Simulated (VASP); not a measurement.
Pt:

```
Pt
1.0
     0.00000    1.93512    1.93512
     1.93512    0.00000    1.93512
     1.93512    1.93512    0.00000
Pt
1
Direct
  0.00000 0.00000 0.00000
```

- Program: VASP 6.6.1
- Task: relaxation of cell and atoms
- Functional: PBE
- Potentials or basis: VASP PAW PBE potentials, recommended
- Cutoff: 200 eV
- k mesh: 18 × 18 × 18
- Occupations: gaussian, width 0.1 eV
- Spin: no spin polarisation

At the start: pressure -6.9 GPa; volume 14.49 Å³/atom.

Task: How do energy, volume and symmetry change on relaxing?

Result: After 4 steps the energy has fallen by 4.0 meV/atom and the volume is 14.31 Å³/atom (-1.3 %); space group Fm-3m (No. 225).

Step by step:
| step | energy change (eV) | largest force (eV/Å) | pressure (GPa) | volume (Å³) |
| --- | --- | --- | --- | --- |
| 1 | 0.0000 | 0.0000 | -6.92 | 14.49 |
| 2 | 0.1545 | 0.0000 | 48.94 | 13.22 |
| 3 | -0.0040 | 0.0000 | -0.26 | 14.32 |
| 4 | -0.0040 | 0.0000 | 0.00 | 14.31 |

Final structure:
```cif
data_structure
_symmetry_space_group_name_H-M 'P 1'
_symmetry_Int_Tables_number 1
_cell_length_a 2.7252
_cell_length_b 2.7252
_cell_length_c 2.7252
_cell_angle_alpha 60.000
_cell_angle_beta 60.000
_cell_angle_gamma 60.000
_cell_volume 14.31
loop_
_atom_site_label
_atom_site_type_symbol
_atom_site_fract_x
_atom_site_fract_y
_atom_site_fract_z
_atom_site_occupancy
Pt1 Pt 0.00000 0.00000 0.00000 1
```

Cost: the PBE cell relaxation behind this needed 7.8 s on one MPI rank of Intel Xeon 6975P-C (Granite Rapids). Command: `mpirun -np 1 vasp_std > vasp.out`. The host was shared with other jobs, which can slow a run.

Refining the calculation:

There is a fault in the input of the VASP run above. ENCUT = 200 eV lies below the default cutoff (ENMAX) of the Pt potential. An incomplete basis shows most in the stress, where it acts as a false pressure (Pulay stress), and so also in a relaxed cell. The usual choice for stresses is about 1.3 times the largest ENMAX.

The run was repeated with this line in the INCAR, all else as before:

```
ENCUT = 300
```

|  | first run | second run |
| --- | --- | --- |
| relaxed volume per atom (Å³) | 14.31 | 15.59 |
| relaxed length of the first cell vector (Å) | 2.725 | 2.804 |

With the change the relaxed volume per atom grows by 1.28 Å³ (8.9 %). As far as this setting goes, the second run's values are the better ones. The other settings and the input cell are as before, and weren't tested.

Both runs used VASP 6.6.1, the later one in a build with local bug fixes that don't change this comparison. The second took 31 s on one core of an Intel Xeon 6975P-C, on a shared host.
